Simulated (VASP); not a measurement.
MgO:

```
CELL_PARAMETERS angstrom
0.01334 2.13515 2.13515
2.13515 0.01334 2.13515
2.14849 2.14849 0.00000
ATOMIC_POSITIONS crystal
Mg 0.00000 0.00000 0.00000
O 0.50000 0.50000 0.50000
```

This cell differs from its parent crystal: strain +0.0125 x Voigt [0, 0, 0, 0, 0, 1].

Base run:

* Program: VASP 6.6.1
* Functional: LDA
* Potentials or basis: VASP PAW LDA potentials, release 64 (Mg, O)
* Cutoff: 520 eV
* k mesh: 10 × 10 × 10
* Occupations: gaussian, width 0.05 eV
* Spin: no spin polarisation

Its results: band gap on the k mesh 4.22 eV, direct; pressure -13.2 GPa.

The run is repeated on the same cell with these changes: potentials or basis from VASP PAW LDA potentials, release 64 (Mg, O) to VASP PAW LDA potentials, release 64 (Mg_sv, O); cutoff from 520 eV to 600 eV; further incar settings from ALGO = Normal; EDIFF = 1e-07; NBANDS = 11 to ALGO = Normal; EDIFF = 1e-06; NBANDS = 15; valence electrons from 8 to 16. What comes out?

Band gap on the k mesh 4.24 eV, direct; pressure -11.4 GPa.

Caveats: the cutoff is under 1.25 times the usual one of these potentials, so pressure, stress and relaxed cells hold a basis-set (Pulay) error (some runs).


Refining the calculation:

A setting needs another look in one of the VASP runs behind these results (MgO, LDA, 10×10×10 mesh, Mg_sv). ENCUT = 600 eV leaves little margin over the default cutoff (ENMAX) of the Mg_sv potential. An incomplete basis shows most in the stress, where it acts as a false pressure (Pulay stress), and so also in a relaxed cell. The usual choice for stresses is about 1.3 times the largest ENMAX.

So the calculation was run again with this line in the INCAR, and nothing else changed:

```
ENCUT = 650
```

|  | first run | second run |
| --- | --- | --- |
| pressure (GPa) | -11.45 | -11.78 |
| gap on the k mesh (eV) | 4.24 | 4.24 |

With the change the pressure falls by 0.33 GPa. As far as this setting goes, the second run's values are the better ones. The other settings and the input cell are as before, and weren't tested.

Both runs used VASP 6.6.1, the later one in a build with local bug fixes that don't change this comparison. The second took 20 s on one core of an Intel Xeon 6975P-C, on a shared host.

The runs were launched with `mpirun -np 1 vasp_std > vasp.out`.
